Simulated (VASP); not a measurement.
# Mg3Sb2 (P-3m1) in VASP: single point with PBE

Aim: the single point of Mg3Sb2 with PBE.

Everything below comes from runs of VASP 6.6.1. Logs are shortened: lines on timing, memory, paths and dates and some standing lists are left out, and cuts for length are marked.

## Step 1: The cell of the first run

The structure is trigonal, space group P-3m1 (No. 164). Conventional cell: a = 4.570 Å, b = 4.570 Å, c = 7.240 Å, α = 90.00°, β = 90.00°, γ = 120.00°. Within 4.1 Å of Mg (site symmetry -3m) lie 6 Sb at 3.12 Å and 6 Mg at 3.74 Å. Within 3.8 Å of Mg (site symmetry 3m) lie 4 Sb at 2.82 to 2.93 Å and 6 Mg at 3.27 to 3.74 Å. Within 3.7 Å of Sb (site symmetry 3m) lie 7 Mg at 2.82 to 3.12 Å.

## Step 2: Single point, PBE, non-collinear spin, zero start, spin-orbit coupling

INCAR reads:

```
  PREC = Accurate
  ENCUT = 600
  EDIFF = 1E-6
  ISMEAR = -1
  SIGMA = 0.02
  LREAL = F
  LASPH = T
  NELM = 200
  ALGO = Normal
  ISIF = 2
  LWAVE = F
  LCHARG = T
  LNONCOLLINEAR = T
  MAGMOM = 0 0 0 0 0 0 0 0 0 0 0 0 0 0 0
  LORBIT = 11
  LSORBIT = T
  GGA_COMPAT = F
  LORBMOM = T
  GGA = PE
  LVHAR = T
  NBANDS = 75
```

KPOINTS reads:

```
Automatic mesh
0
Gamma
  6 6 4
```

POSCAR reads:

```
Mg3Sb2
1.0
    4.5696544430      0.0000000000      0.0000000000
   -2.2848272215      3.9574368341      0.0000000000
    0.0000000000      0.0000000000      7.2399368141
Mg Sb
3 2
Direct
    0.0000000000      0.0000000000      0.0000000000
    0.3333333333      0.6666666667      0.6336548727
    0.6666666667      0.3333333333      0.3663451273
    0.3333333333      0.6666666667      0.2287526248
    0.6666666667      0.3333333333      0.7712473752
```

Potentials or basis: VASP PAW PBE potentials, release 64 (Mg_sv, Sb_d_GW).

Started as:

```console
$ cat potpaw_PBE.64/Mg_sv/POTCAR potpaw_PBE.64/Sb_d_GW/POTCAR > POTCAR
$ mpirun -np 1 vasp_ncl > vasp.out
```

OUTCAR:

```text
PREC = Accurate
   ENCUT = 600
   EDIFF = 1E-6
   ISMEAR = -1
   LREAL = F
   LASPH = T
   NELM = 200
   ISIF = 2
   LNONCOLLINEAR = T
   LORBIT = 11
   LSORBIT = T
   GGA = PE

 ion  position               nearest neighbor table
   1  0.000  0.000  0.000-
   2  0.333  0.667  0.634-   5 2.82   5 2.82   5 2.82
   3  0.667  0.333  0.366-   4 2.82   4 2.82   4 2.82
   4  0.333  0.667  0.229-   3 2.82   3 2.82   3 2.82
   5  0.667  0.333  0.771-   2 2.82   2 2.82   2 2.82

  LATTYP: Found a hexagonal cell.
 ALAT       =     4.5696544430
 C/A-ratio  =     1.5843510498

  Lattice vectors:

 A1 = (   4.5696544430,   0.0000000000,   0.0000000000)
 A2 = (  -2.2848272215,   3.9574368341,   0.0000000000)
 A3 = (   0.0000000000,   0.0000000000,   7.2399368141)

Analysis of symmetry for initial positions (statically):
=====================================================================
 Subroutine PRICEL returns:
 Original cell was already a primitive cell.

 Routine SETGRP: Setting up the symmetry group for a
 hexagonal supercell.

 Subroutine GETGRP returns: Found 12 space group operations
 (whereof 12 operations were pure point group operations)
 out of a pool of 24 trial point group operations.

The static configuration has the point symmetry D_3d.

Analysis of symmetry for dynamics (positions and initial velocities):
=====================================================================
 Subroutine PRICEL returns:
 Original cell was already a primitive cell.

 Routine SETGRP: Setting up the symmetry group for a
 hexagonal supercell.

 Subroutine GETGRP returns: Found 12 space group operations
 (whereof 12 operations were pure point group operations)
 out of a pool of 24 trial point group operations.

The dynamic configuration has the point symmetry D_3d.

Analysis of structural, dynamic, and magnetic symmetry:
=====================================================================
 Subroutine PRICEL returns:
 Original cell was already a primitive cell.

 Routine SETGRP: Setting up the symmetry group for a
 hexagonal supercell.

 Subroutine GETGRP returns: Found 12 space group operations
[... 2001 lines left out ...]

  energy  without entropy=      -15.0063002289  energy(sigma->0) =      -15.00634211

 orbital moment (x)

 # of ion     p       d       f       tot
 ------------------------------------------------
  1        -0.000  -0.000   0.000  -0.000
  2         0.000   0.000   0.000   0.000
  3         0.000   0.000   0.000   0.000
  4         0.000  -0.000  -0.000  -0.000
  5         0.000  -0.000  -0.000  -0.000
 ------------------------------------------------
            0.000  -0.000  -0.000  -0.000

 orbital moment (y)

 # of ion     p       d       f       tot
 ------------------------------------------------
  1        -0.000   0.000   0.000  -0.000
  2        -0.000   0.000   0.000   0.000
  3         0.000   0.000   0.000   0.000
  4        -0.000   0.000   0.000   0.000
  5        -0.000  -0.000   0.000  -0.000
 ------------------------------------------------
           -0.000   0.000   0.000   0.000

 orbital moment (z)

 # of ion     p       d       f       tot
 ------------------------------------------------
  1         0.000  -0.000   0.000  -0.000
  2         0.000   0.000   0.000   0.000
  3         0.000   0.000   0.000   0.000
  4         0.000  -0.000   0.000  -0.000
  5         0.000  -0.000  -0.000  -0.000
 ------------------------------------------------
            0.000  -0.000  -0.000  -0.000

 Spin-Orbit-Coupling matrix elements

 Ion:    1  E_soc:     -0.0013900
 l=   1
     0.0000000    -0.0002316    -0.0002316
    -0.0002316     0.0000000    -0.0002316
    -0.0002316    -0.0002316     0.0000000
 l=   2
     0.0000000    -0.0000000     0.0000000    -0.0000000    -0.0000000
    -0.0000000     0.0000000    -0.0000000    -0.0000000    -0.0000000
     0.0000000    -0.0000000     0.0000000    -0.0000000     0.0000000
    -0.0000000    -0.0000000    -0.0000000     0.0000000    -0.0000000
    -0.0000000    -0.0000000     0.0000000    -0.0000000     0.0000000
 l=   3
     0.0000000     0.0000000     0.0000000     0.0000000     0.0000000     0.0000000     0.0000000
     0.0000000     0.0000000     0.0000000     0.0000000     0.0000000     0.0000000     0.0000000
     0.0000000     0.0000000     0.0000000     0.0000000     0.0000000     0.0000000     0.0000000
     0.0000000     0.0000000     0.0000000     0.0000000     0.0000000     0.0000000     0.0000000
[... 69 lines left out ...]
 l=   2
     0.0000000    -0.0028276     0.0000000    -0.0028276    -0.0113135
    -0.0028276     0.0000000    -0.0084673    -0.0028275    -0.0028276
     0.0000000    -0.0084673     0.0000000    -0.0084673     0.0000000
    -0.0028276    -0.0028275    -0.0084673     0.0000000    -0.0028276
    -0.0113135    -0.0028276     0.0000000    -0.0028276     0.0000000
 l=   3
     0.0000000    -0.0000000     0.0000000     0.0000000     0.0000000    -0.0000000    -0.0000000
    -0.0000000     0.0000000    -0.0000000     0.0000000    -0.0000000    -0.0000000    -0.0000000
     0.0000000    -0.0000000     0.0000000    -0.0000000    -0.0000000    -0.0000000     0.0000000
     0.0000000     0.0000000    -0.0000000     0.0000000    -0.0000000     0.0000000     0.0000000
     0.0000000    -0.0000000    -0.0000000    -0.0000000     0.0000000    -0.0000000     0.0000000
    -0.0000000    -0.0000000    -0.0000000     0.0000000    -0.0000000     0.0000000    -0.0000000
    -0.0000000    -0.0000000     0.0000000     0.0000000     0.0000000    -0.0000000     0.0000000

 total charge

# of ion       s       p       d       f       tot
--------------------------------------------------
    1        2.078   5.972   0.010   0.000   8.060
    2        2.097   5.991   0.012   0.000   8.100
    3        2.097   5.991   0.012   0.000   8.100
    4        1.227   1.682   9.954   0.002  12.865
    5        1.227   1.682   9.954   0.002  12.865
--------------------------------------------------
tot          8.725  21.317  19.943   0.004  49.990

 magnetization (x)

# of ion       s       p       d       f       tot
--------------------------------------------------
    1        0.000   0.000  -0.000   0.000   0.000
    2        0.000   0.000   0.000   0.000   0.000
    3        0.000   0.000   0.000   0.000   0.000
    4       -0.000   0.000   0.000   0.000  -0.000
    5       -0.000   0.000   0.000   0.000  -0.000
--------------------------------------------------
tot         -0.000   0.000   0.000   0.000  -0.000

 magnetization (y)

# of ion       s       p       d       f       tot
--------------------------------------------------
    1       -0.000   0.000   0.000   0.000  -0.000
    2        0.000  -0.000   0.000   0.000   0.000
    3        0.000  -0.000   0.000   0.000   0.000
    4       -0.000   0.000  -0.000  -0.000   0.000
    5       -0.000  -0.000   0.000  -0.000  -0.000
--------------------------------------------------
tot          0.000  -0.000  -0.000  -0.000   0.000

 magnetization (z)

# of ion       s       p       d       f       tot
--------------------------------------------------
    1        0.000   0.000   0.000   0.000   0.000
    2        0.000   0.000   0.000   0.000   0.000
    3        0.000   0.000   0.000   0.000   0.000
    4        0.000   0.000   0.000   0.000   0.000
    5        0.000   0.000   0.000   0.000   0.000
--------------------------------------------------
tot          0.000   0.000   0.000   0.000   0.000
```

stdout:

```text
POSCAR found type information on POSCAR MgSb
 POSCAR found :  2 types and       5 ions
 scaLAPACK will be used
 LDA part: xc-table for (Slater+PW92), standard interpolation
 POSCAR, INCAR and KPOINTS ok, starting setup
 FFT: planning ... GRIDC
 FFT: planning ... GRID_SOFT
 FFT: planning ... GRID
 WAVECAR not read
 entering main loop
```

It took 27 min on 1 thread of AMD EPYC 7R43 (Zen 3), shared host; peak memory 0.87 GiB.

What came out:

| Property | Result |
| --- | --- |
| Free energy | -15.0064 eV |
| Pressure | 0.7 GPa |
| Largest force | 0.164 eV/Å |
| Net moment | 0.00 μB per cell |
| Valence electrons inside the program's atomic spheres | Mg 8.06, 8.10 (equal values listed once); Sb 12.87 |

Forces in eV/Å, atoms in the order of the input:
```
Mg   0.000  0.000  0.000
Mg   0.000  0.000 -0.027
Mg   0.000  0.000  0.027
Sb   0.000  0.000 -0.164
Sb   0.000  0.000  0.164
```

Moments on the atoms (μB; x, y, z):
```
Mg  0.00 0.00 0.00
Mg  0.00 0.00 0.00
Mg  0.00 0.00 0.00
Sb  0.00 0.00 0.00
Sb  0.00 0.00 0.00
```

Caveat: the cutoff is under 1.25 times the usual one of these potentials, so pressure, stress and relaxed cells hold a basis-set (Pulay) error.

Refining the calculation:

There is a fault in the input of the VASP run above. ENCUT = 600 eV leaves little margin over the default cutoff (ENMAX) of the Mg_sv potential. An incomplete basis shows most in the stress, where it acts as a false pressure (Pulay stress), and so also in a relaxed cell. The usual choice for stresses is about 1.3 times the largest ENMAX.

The run was repeated with this line in the INCAR, and nothing else changed:

```
ENCUT = 650
```

|  | first run | second run |
| --- | --- | --- |
| pressure (GPa) | 0.71 | 0.56 |
| largest force on an atom (eV/Å) | 0.164 | 0.162 |

Here the changes are small in absolute terms, which could only be known by checking.

Both runs used VASP 6.6.1, the later one in a build with local bug fixes that don't change this comparison. The second took 16 min on one core of an Intel Xeon 6975P-C, on a shared host.
